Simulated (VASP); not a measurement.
# Si2Ge (P-6m2) in VASP: further runs

Runs on Si2Ge. Level: PBE. Tasks: single point, relaxation of cell and atoms.

Program: VASP 6.6.1. These are calculated values, not measurements. Logs are shortened: lines on timing, memory, paths and dates and some standing lists are left out, and cuts for length are marked.

## (1) The cell of the first run

It takes space group P-6m2 (No. 187, hexagonal). Conventional cell: a = 2.819 Å, b = 2.819 Å, c = 14.169 Å, α = 90.00°, β = 90.00°, γ = 120.00°. Si (site symmetry -6m2) has 12 Si at 2.70 to 2.82 Å within 3.6 Å. Si (site symmetry 3m) has 9 Si at 2.70 to 2.82 Å and 3 Ge at 2.97 Å within 3.6 Å. Si (site symmetry -6m2) has 6 Si at 2.82 Å and 6 Ge at 2.93 Å within 3.7 Å. Within 3.7 Å of Ge (site symmetry 3m) lie 6 Ge at 2.82 Å and 6 Si at 2.93 to 2.97 Å.

## (2) Single point, PBE

INCAR

```
  PREC = Accurate
  ENCUT = 520
  EDIFF = 1E-6
  ISMEAR = 0
  SIGMA = 0.2
  LREAL = False
  LASPH = True
  NELM = 100
  ALGO = Normal
  ISIF = 2
  LWAVE = False
  LCHARG = True
  GGA = PE
  LELF = True
  LVHAR = True
  NBANDS = 56
```

KPOINTS

```
Automatic mesh
0
Gamma
  8 4 2
```

POSCAR

```
Si2Ge
1.0
    2.8188518990      0.0000000000      0.0000000000
    0.0000000000      4.8823947082      0.0000000000
    0.0000000000      0.0000000000     14.1691927446
Si Ge
8 4
Direct
    1.0000000000      0.3333333333      0.0000000000
    0.5000000000      0.8333333333      0.0000000000
    0.5000000000      0.1666666667      0.8476895435
    0.0000000000      0.6666666667      0.8476895435
    0.5000000000      0.1666666667      0.1523104565
    0.0000000000      0.6666666667      0.1523104565
    0.5000000000      0.1666666667      0.5000000000
    0.0000000000      0.6666666667      0.5000000000
    1.0000000000      0.3333333333      0.6723709670
    0.5000000000      0.8333333333      0.6723709670
    1.0000000000      0.3333333333      0.3276290330
    0.5000000000      0.8333333333      0.3276290330
```

Potentials or basis: VASP PAW PBE potentials, release 64 (Si, Ge_d).

Launch:

```
$ cat potpaw_PBE.64/Si/POTCAR potpaw_PBE.64/Ge_d/POTCAR > POTCAR
$ mpirun -np 1 vasp_std > vasp.out
```

OUTCAR:

```text
PREC = Accurate
   ENCUT = 520
   EDIFF = 1E-6
   ISMEAR = 0
   LREAL = False
   LASPH = True
   NELM = 100
   ISIF = 2
   GGA = PE

 ion  position               nearest neighbor table
   1  0.000  0.333  0.000-   3 2.70   5 2.70   3 2.70   5 2.70   4 2.70   6 2.70   2 2.82   2 2.82
                             2 2.82   2 2.82
   2  0.500  0.833  0.000-   4 2.70   6 2.70   4 2.70   6 2.70   5 2.70   3 2.70   1 2.82   1 2.82
                             1 2.82   1 2.82
   3  0.500  0.167  0.848-   1 2.70   1 2.70   2 2.70   4 2.82   4 2.82   4 2.82   4 2.82   9 2.97
                             9 2.97  10 2.97
   4  0.000  0.667  0.848-   2 2.70   2 2.70   1 2.70   3 2.82   3 2.82   3 2.82   3 2.82  10 2.97
                            10 2.97   9 2.97
   5  0.500  0.167  0.152-   1 2.70   1 2.70   2 2.70   6 2.82   6 2.82   6 2.82   6 2.82  11 2.97
                            11 2.97  12 2.97
   6  0.000  0.667  0.152-   2 2.70   2 2.70   1 2.70   5 2.82   5 2.82   5 2.82   5 2.82  12 2.97
                            12 2.97  11 2.97
   7  0.500  0.167  0.500-   8 2.82   8 2.82   8 2.82   8 2.82  11 2.93   9 2.93  11 2.93   9 2.93
                            12 2.93  10 2.93
   8  0.000  0.667  0.500-   7 2.82   7 2.82   7 2.82   7 2.82  12 2.93  10 2.93  12 2.93  10 2.93
                             9 2.93  11 2.93
   9  0.000  0.333  0.672-  10 2.82  10 2.82  10 2.82  10 2.82   7 2.93   7 2.93   8 2.93   3 2.97
                             3 2.97   4 2.97
  10  0.500  0.833  0.672-   9 2.82   9 2.82   9 2.82   9 2.82   8 2.93   8 2.93   7 2.93   4 2.97
                             4 2.97   3 2.97
  11  0.000  0.333  0.328-  12 2.82  12 2.82  12 2.82  12 2.82   7 2.93   7 2.93   8 2.93   5 2.97
                             5 2.97   6 2.97
  12  0.500  0.833  0.328-  11 2.82  11 2.82  11 2.82  11 2.82   8 2.93   8 2.93   7 2.93   6 2.97
                             6 2.97   5 2.97

  LATTYP: Found a simple orthorhombic cell.
 ALAT       =     2.8188518990
 B/A-ratio  =     1.7320508076
 C/A-ratio  =     5.0265828970

  Lattice vectors:

 A1 = (   2.8188518990,   0.0000000000,   0.0000000000)
 A2 = (   0.0000000000,   4.8823947082,   0.0000000000)
 A3 = (   0.0000000000,   0.0000000000,  14.1691927446)

Analysis of symmetry for initial positions (statically):
=====================================================================
 Subroutine PRICEL returns following result:

  LATTYP: Found a hexagonal cell.
 ALAT       =     2.8188518990
 C/A-ratio  =     5.0265828970

  Lattice vectors:

 A1 = (  -2.8188518990,  -0.0000000000,   0.0000000000)
 A2 = (   1.4094259495,  -2.4411973541,   0.0000000000)
 A3 = (   0.0000000000,   0.0000000000,  14.1691927446)

   2 primitive cells build up your supercell.

 Routine SETGRP: Setting up the symmetry group for a
 simple orthorhombic supercell.

 Subroutine GETGRP returns: Found  4 space group operations
 (whereof  4 operations were pure point group operations)
 out of a pool of  8 trial point group operations.

The static configuration has the point symmetry C_2v.

Analysis of symmetry for dynamics (positions and initial velocities):
=====================================================================
 Subroutine PRICEL returns following result:

  LATTYP: Found a hexagonal cell.
 ALAT       =     2.8188518990
 C/A-ratio  =     5.0265828970

  Lattice vectors:

 A1 = (  -2.8188518990,  -0.0000000000,   0.0000000000)
 A2 = (   1.4094259495,  -2.4411973541,   0.0000000000)
 A3 = (   0.0000000000,   0.0000000000,  14.1691927446)

   2 primitive cells build up your supercell.

 Routine SETGRP: Setting up the symmetry group for a
 simple orthorhombic supercell.

 Subroutine GETGRP returns: Found  4 space group operations
 (whereof  4 operations were pure point group operations)
 out of a pool of  8 trial point group operations.

The dynamic configuration has the point symmetry C_2v.

 Subroutine INISYM returns: Found  4 space group operations
 (whereof  4 operations are pure point group operations),
 and found     2 'primitive' translations

----------------------------------------------------------------------------------------

                                     Primitive cell

  volume of cell :      97.5035

  direct lattice vectors                    reciprocal lattice vectors
    -2.818851899 -0.000000000  0.000000000    -0.354754360 -0.204817525  0.000000000
     1.409425950 -2.441197354  0.000000000     0.000000000 -0.409635050  0.000000000
     0.000000000  0.000000000 14.169192745     0.000000000  0.000000000  0.070575651

  length of vectors
     2.818851899  2.818851899 14.169192745     0.409635050  0.409635050  0.070575651

  position of ions in fractional coordinates (direct lattice)
     0.666666667  0.333333333  0.000000000
     0.333333333  0.666666667  0.847689544
     0.333333333  0.666666667  0.152310456
     0.333333333  0.666666667  0.500000000
     0.666666667  0.333333333  0.672370967
     0.666666667  0.333333333  0.327629033

  ion indices of the primitive-cell ions
   primitive index   ion index
                 1           1
                 2           4
                 3           6
                 4           8
                 5           9
                 6          11

----------------------------------------------------------------------------------------

 KPOINTS: Automatic mesh

Automatic generation of k-mesh.
 Grid dimensions read from file:
 generate k-points for:    8    4    2

 Generating k-lattice:

  Cartesian coordinates                     Fractional coordinates (reciprocal lattice)
     0.044344295  0.000000000  0.000000000     0.125000000  0.000000000  0.000000000
     0.000000000  0.051204381  0.000000000     0.000000000  0.250000000  0.000000000
     0.000000000  0.000000000  0.035287825     0.000000000  0.000000000  0.500000000

  Length of vectors
     0.044344295  0.051204381  0.035287825

  Shift w.r.t. Gamma in fractional coordinates (k-lattice)
     0.000000000  0.000000000  0.000000000

 Subroutine IBZKPT returns following result:
 ===========================================

 Found     30 irreducible k-points:

 Following reciprocal coordinates:
            Coordinates               Weight
  0.000000  0.000000  0.000000      1.000000
  0.125000  0.000000  0.000000      2.000000
  0.250000  0.000000  0.000000      2.000000
  0.375000  0.000000  0.000000      2.000000
  0.500000  0.000000  0.000000      1.000000
  0.000000  0.250000  0.000000      2.000000
[... 16 lines left out ...]
  0.250000  0.250000  0.500000      4.000000
  0.375000  0.250000  0.500000      4.000000
 [... further k-points ...]
   k-points           NKPTS =     30   k-points in BZ     NKDIM =     30   number of bands    NBANDS=     56
   number of dos      NEDOS =    301   number of ions     NIONS =     12
   total plane-waves  NPLWV =  93312
   dimension x,y,z NGX =    24 NGY =   36 NGZ =  108
   dimension x,y,z NGXF=    48 NGYF=   72 NGZF=  216
   ions per type =               8   4
   NGX,Y,Z   is equivalent  to a cutoff of  14.15, 12.26, 12.67 a.u.
   NGXF,Y,Z  is equivalent  to a cutoff of  28.31, 24.52, 25.34 a.u.
 SYSTEM =  unknown system
   PREC   = accura    normal or accurate (medium, high low for compatibility)
   ISTART =      0    job   : 0-new  1-cont  2-samecut
   ICHARG =      2    charge: 1-file 2-atom 10-const
   ISPIN  =      1    spin polarized calculation?
   LNONCOLLINEAR =      F non collinear calculations
   LSORBIT =      F    spin-orbit coupling
   LASPH  =      T    aspherical Exc in radial PAW
   ENCUT  =  520.0 eV  38.22 Ry    6.18 a.u.   5.24  9.08 26.35*2*pi/ulx,y,z
   NELM   =    100;   NELMIN=  2; NELMDL= -5     # of ELM steps
   EDIFF  = 0.1E-05   stopping-criterion for ELM
   LREAL  =      F    real-space projection
   EDIFFG = 0.1E-04   stopping-criterion for IOM
   NSW    =      0    number of steps for IOM
   IBRION =     -1    ionic relax: 0-MD 1-quasi-New 2-CG
   NFREE  =      0    steps in history (QN), initial steepest desc. (CG)
   ISIF   =      2    stress and relaxation
   ISYM   =      2    0-nonsym 1-usesym 2-fastsym
   POTIM  = 0.5000    time-step for ionic-motion
   TEBEG  =    0.0;   TEEND  =   0.0 temperature during run
   PSTRESS=    0.0 pullay stress
   NELECT =      88.0000    total number of electrons
   NUPDOWN=      -1.0000    fix difference up-down
   EMIN   =  10.00;   EMAX   =-10.00  energy-range for DOS
   EFERMI =   0.00;   METHOD = LEGACY
   ISMEAR =     0;   SIGMA  =   0.20  broadening in eV -4-tet -1-fermi 0-gaus
   EFERMI_NEDOS =   21; number of points for ismear=-14 and -15
   IALGO  =     38    algorithm
   IMIX   =      4    mixing-type and parameters
     AMIX     =   0.40;   BMIX     =  1.00
     AMIX_MAG =   1.60;   BMIX_MAG =  1.00
  volume/ion in A,a.u.               =      16.25       109.66
  Fermi-wavevector in a.u.,A,eV,Ry     =   1.255699  2.372928 21.453403  1.576781
  Thomas-Fermi vector in A             =   2.389443
   LORBIT       =      0    0 simple, 1 ext, 2 COOP (PROOUT), +10 PAW based schemes
   GGA     = PE    functional components
   LHFCALC =     F    Hartree Fock is set to
   AEXX    =    0.0000 exact exchange contribution
   IVDW    =     0    specifies the selected vdW correction
   LEPSILON=     F    determine dielectric tensor
   LRPA    =     F    only Hartree local field effects (RPA)
 non-spin polarized calculation
 Gauss-broadening in eV      SIGMA  =   0.20
  energy-cutoff  :      520.00
  volume of cell :      195.01
 maximum number of plane-waves:      5288
 NGX is ok and might be reduce to    24

 number of electron      87.9999972 magnetization

 Free energy of the ion-electron system (eV)
  ---------------------------------------------------
  ext. energy  EPLUGINS =         0.00000000
  ---------------------------------------------------
  free energy    TOTEN  =       -55.39807105 eV

  energy without entropy =      -55.29803582  energy(sigma->0) =      -55.34805344

 E-fermi :   8.6232     XC(G=0): -11.1676

 val. band max:        8.6052256144   @ k =   0.3750   0.5000   0.5000
 cond. band min:       8.6312572265   @ k =   0.3750   0.0000   0.5000
 fundamental gap:      0.0260316121
 Fermi energy:         8.6232346066

 k-point     1 :       0.0000    0.0000    0.0000
  band No.  band energies     occupation
      1     -16.2953      2.00000
      2     -16.2953      2.00000
      3     -16.2522      2.00000
      4     -16.2515      2.00000
      5     -16.2365      2.00000
      6     -16.2365      2.00000
[... 48 lines left out ...]
     55      14.5725      0.00000
     56      15.2287      0.00000

 k-point     2 :       0.1250    0.0000    0.0000
  band No.  band energies     occupation
      1     -16.2714      2.00000
      2     -16.2713      2.00000
      3     -16.2452      2.00000
      4     -16.2446      2.00000
      5     -16.2395      2.00000
      6     -16.2395      2.00000
[... 48 lines left out ...]
     55      13.6906      0.00000
     56      14.1692      0.00000

 k-point     3 :       0.2500    0.0000    0.0000
  band No.  band energies     occupation
      1     -16.2447      2.00000
      2     -16.2446      2.00000
      3     -16.2292      2.00000
      4     -16.2287      2.00000
      5     -16.2132      2.00000
      6     -16.2131      2.00000
[... 1172 lines left out ...]
 k-point    23 :       0.2500    0.2500    0.5000
  band No.  band energies     occupation
      1     -16.2692      2.00000
      2     -16.2691      2.00000
      3     -16.2248      2.00000
      4     -16.2248      2.00000
      5     -16.2092      2.00000
      6     -16.2089      2.00000
[... 48 lines left out ...]
     55      12.3680      0.00000
     56      12.9159      0.00000

 k-point    24 :       0.3750    0.2500    0.5000
  band No.  band energies     occupation
      1     -16.2795      2.00000
      2     -16.2794      2.00000
      3     -16.2473      2.00000
      4     -16.2473      2.00000
      5     -16.2136      2.00000
      6     -16.2133      2.00000
[... 48 lines left out ...]
     55      11.0627      0.00000
     56      11.6742      0.00000

 [... further k-points ...]

------------------------ aborting loop because EDIFF is reached ----------------------------------------

  FORCE on cell =-STRESS in cart. coord.  units (eV):
  Direction    XX          YY          ZZ          XY          YZ          ZX
  --------------------------------------------------------------------------------------
  -------------------------------------------------------------------------------------
  Total       -1.0980229     -0.5661815      2.2705796      0.0000000      0.0000000      0.0000000
  in kB       -9.0213543     -4.6517460     18.6550780      0.0000000      0.0000000      0.0000000
  external PRESSURE =       1.6606592 kB  Pullay stress =       0.0000000 kB

 VOLUME and BASIS-vectors are now :
 -----------------------------------------------------------------------------
  energy-cutoff  :      520.00
  volume of cell :      195.01
      direct lattice vectors                 reciprocal lattice vectors
     2.818851899  0.000000000  0.000000000     0.354754360  0.000000000  0.000000000
     0.000000000  4.882394708  0.000000000     0.000000000  0.204817525  0.000000000
     0.000000000  0.000000000 14.169192745     0.000000000  0.000000000  0.070575651

 POSITION                                       TOTAL-FORCE (eV/Angst)
 -----------------------------------------------------------------------------------
      0.00000      1.62746      0.00000         0.000000      0.043063      0.000000
      1.40943      4.06866      0.00000         0.000000      0.043063     -0.000000
      1.40943      0.81373     12.01108         0.000000     -0.010855      0.089377
      0.00000      3.25493     12.01108         0.000000     -0.010855      0.089377
      1.40943      0.81373      2.15812         0.000000     -0.010855     -0.089377
      0.00000      3.25493      2.15812         0.000000     -0.010855     -0.089377
      1.40943      0.81373      7.08460         0.000000      0.059773     -0.000000
      0.00000      3.25493      7.08460         0.000000      0.059773      0.000000
      0.00000      1.62746      9.52695         0.000000     -0.040563      0.140313
      1.40943      4.06866      9.52695        -0.000000     -0.040563      0.140313
      0.00000      1.62746      4.64224         0.000000     -0.040563     -0.140313
      1.40943      4.06866      4.64224        -0.000000     -0.040563     -0.140313
 -----------------------------------------------------------------------------------
    total drift:                                0.000000      0.000021      0.000000

  FREE ENERGIE OF THE ION-ELECTRON SYSTEM (eV)
  ---------------------------------------------------
  free  energy   TOTEN  =       -55.3980710514 eV

  energy  without entropy=      -55.2980358248  energy(sigma->0) =      -55.34805344
```

Wall time 11 min (1 thread of Intel Xeon 8259CL, shared host); peak memory 0.44 GiB.

What came out:

```yaml
Free_energy: -55.3981 eV
Pressure: 0.2 GPa
Largest_force: 0.146 eV/Å
Band_gap_on_the_k_mesh: zero (bands 44 and 45 overlap by 4.43 eV)
```

Forces on the atoms (eV/Å):
```
Si   0.000  0.043  0.000
Si   0.000  0.043  0.000
Si   0.000 -0.011  0.089
Si   0.000 -0.011  0.089
Si   0.000 -0.011 -0.089
Si   0.000 -0.011 -0.089
Si   0.000  0.060  0.000
Si   0.000  0.060  0.000
Ge   0.000 -0.041  0.140
Ge   0.000 -0.041  0.140
Ge   0.000 -0.041 -0.140
Ge   0.000 -0.041 -0.140
```

Stress tensor (GPa, compression positive):
```
-0.90  0.00  0.00
 0.00 -0.47  0.00
 0.00  0.00  1.87
```

## (3) Relaxation of cell and atoms, PBE

This run uses another cell than the first one: it holds 6 atoms, not 12.

INCAR

```
ALGO = Normal ; EDIFF = 1E-6
EDIFFG = -0.01 ; ENCUT = 600
GGA = PE ; IBRION = 2
ISIF = 3 ; ISMEAR = 0
LASPH = T ; LCHARG = F
LREAL = F ; LWAVE = F
NELM = 100 ; NSW = 100
PREC = Accurate ; SIGMA = 0.1
```

KPOINTS

```
k-points
0
Gamma
  12 12 4
```

POSCAR

```
Si2Ge
1.0
    2.9660844811      0.0000000000      0.0000000000
   -1.4830422406      2.5687045104      0.0000000000
    0.0000000000      0.0000000000     12.9422350999
Si Ge
4 2
Direct
    0.3333333333      0.6666666667      0.0000000000
    0.6666666667      0.3333333333      0.8507838552
    0.6666666667      0.3333333333      0.1492161448
    0.6666666667      0.3333333333      0.5000000000
    0.3333333333      0.6666666667      0.6777165273
    0.3333333333      0.6666666667      0.3222834727
```

Potentials or basis: VASP PAW PBE potentials, release 64 (Si, Ge_d).

Launch:

```
$ cat potpaw_PBE.64/Si/POTCAR potpaw_PBE.64/Ge_d/POTCAR > POTCAR
$ mpirun -np 1 vasp_std > vasp.out
```

It took 25 min on 1 thread of Intel Xeon 8259CL, shared host; peak memory 0.35 GiB.

The run converged. Its results:

```
Free energy                           : -27.5593 eV
Relaxed volume                        : 16.54 Å³/atom
Relaxed cell                          : a = 2.983 Å, b = 2.983 Å, c = 12.876 Å, α = 90.00°, β = 90.00°, γ = 120.00°
Space group after relaxing (to 0.1 Å) : P-6m2 (No. 187)
Energy gained by relaxing             : 1.5 meV/atom
Ionic steps                           : 10
Pressure after relaxing               : 0.0 GPa
Largest force after relaxing          : 0.008 eV/Å
```

Forces on the atoms (eV/Å):
```
Si   0.000  0.000  0.000
Si   0.000  0.000  0.008
Si   0.000  0.000 -0.008
Si   0.000  0.000  0.000
Ge   0.000  0.000 -0.005
Ge   0.000  0.000  0.005
```

Step by step:
| step | energy change (eV) | largest force (eV/Å) | pressure (GPa) | volume (Å³) |
| --- | --- | --- | --- | --- |
| 1 | 0.0000 | 0.1575 | 0.32 | 98.61 |
| 2 | -0.0046 | 0.1107 | 0.04 | 99.07 |
| 3 | -0.0069 | 0.0430 | -0.57 | 100.13 |
| 4 | -0.0075 | 0.0542 | -0.54 | 99.82 |
| 5 | -0.0083 | 0.0231 | 0.04 | 99.15 |
| 6 | -0.0088 | 0.0187 | -0.08 | 99.40 |
| 7 | -0.0090 | 0.0107 | 0.05 | 99.27 |
| 8 | -0.0090 | 0.0108 | -0.04 | 99.27 |
| 9 | -0.0090 | 0.0070 | 0.12 | 99.22 |
| 10 | -0.0090 | 0.0079 | -0.05 | 99.23 |

Final structure:
```cif
data_structure
_symmetry_space_group_name_H-M 'P 1'
_symmetry_Int_Tables_number 1
_cell_length_a 2.9831
_cell_length_b 2.9831
_cell_length_c 12.8762
_cell_angle_alpha 90.000
_cell_angle_beta 90.000
_cell_angle_gamma 120.000
_cell_volume 99.23
loop_
_atom_site_label
_atom_site_type_symbol
_atom_site_fract_x
_atom_site_fract_y
_atom_site_fract_z
_atom_site_occupancy
Si1 Si 0.33333 0.66667 0.00000 1
Si2 Si 0.66667 0.33333 0.85212 1
Si3 Si 0.66667 0.33333 0.14788 1
Si4 Si 0.66667 0.33333 0.50000 1
Ge1 Ge 0.33333 0.66667 0.67576 1
Ge2 Ge 0.33333 0.66667 0.32424 1
```

Levels at points of the mesh, in eV from the Fermi level:
```csv
k point,band 19,band 20,band 21,band 22,band 23,band 24,band 25,band 26
"(0.00, 0.00, 0.00)",0.58,4.85,4.85,6.30,6.30,6.32,6.32,7.11
"(0.50, 0.00, 0.00)",-4.14,-3.70,-1.13,-0.75,-0.11,0.93,1.09,2.44
"(0.00, 0.00, 0.50)",3.66,3.92,4.86,4.86,6.03,6.03,6.78,6.78
"(0.50, 0.00, 0.50)",-3.63,-2.88,-2.37,-1.57,1.11,1.31,2.02,2.11
```

Caveat: the highest band isn't always empty, so the run may have too few bands.

The gap in the log of VASP goes by the Fermi energy; the results here count the filled bands.

A second look at the settings:

The output of one of the VASP runs behind these results (Si2Ge, PBE, 12×12×4 mesh) holds a warning:

```
Your highest band is occupied at some k-points! Unless you are
performing a calculation for an insulator or semiconductor, without
unoccupied bands, you have included TOO FEW BANDS!! Please increase
the parameter NBANDS in file INCAR to ensure that the highest band
is unoccupied at all k-points. It is always recommended to include
a few unoccupied bands to accelerate the convergence of
molecular-dynamics runs (even for insulators or semiconductors),
since the presence of unoccupied bands improves wavefunction
prediction and helps to suppress 'band-crossings'.
```

With 26 bands the highest one wasn't always empty. A run without an empty band can't tell whether further states should be occupied, and if they should, its results are off.

So the calculation was run again with this line in the INCAR, and nothing else changed:

```
NBANDS = 37
```

The warning no longer appears.

|  | first run | second run |
| --- | --- | --- |
| energy per atom, σ → 0 (eV) | -4.5922 | -4.6113 |
| relaxed volume per atom (Å³) | 16.54 | 16.30 |
| relaxed length of the first cell vector (Å) | 2.983 | 2.868 |
| relaxed length of the third cell vector (Å) | 12.876 | 13.722 |

The two relaxations end in noticeably different cells, so the difference may come largely from reaching another minimum, and not from the setting alone. The second run's values belong to that other cell.

Both runs used VASP 6.6.1, the later one in a build with local bug fixes that don't change this comparison. The second took 53 min on one core of an Intel Xeon 6975P-C, on a shared host.
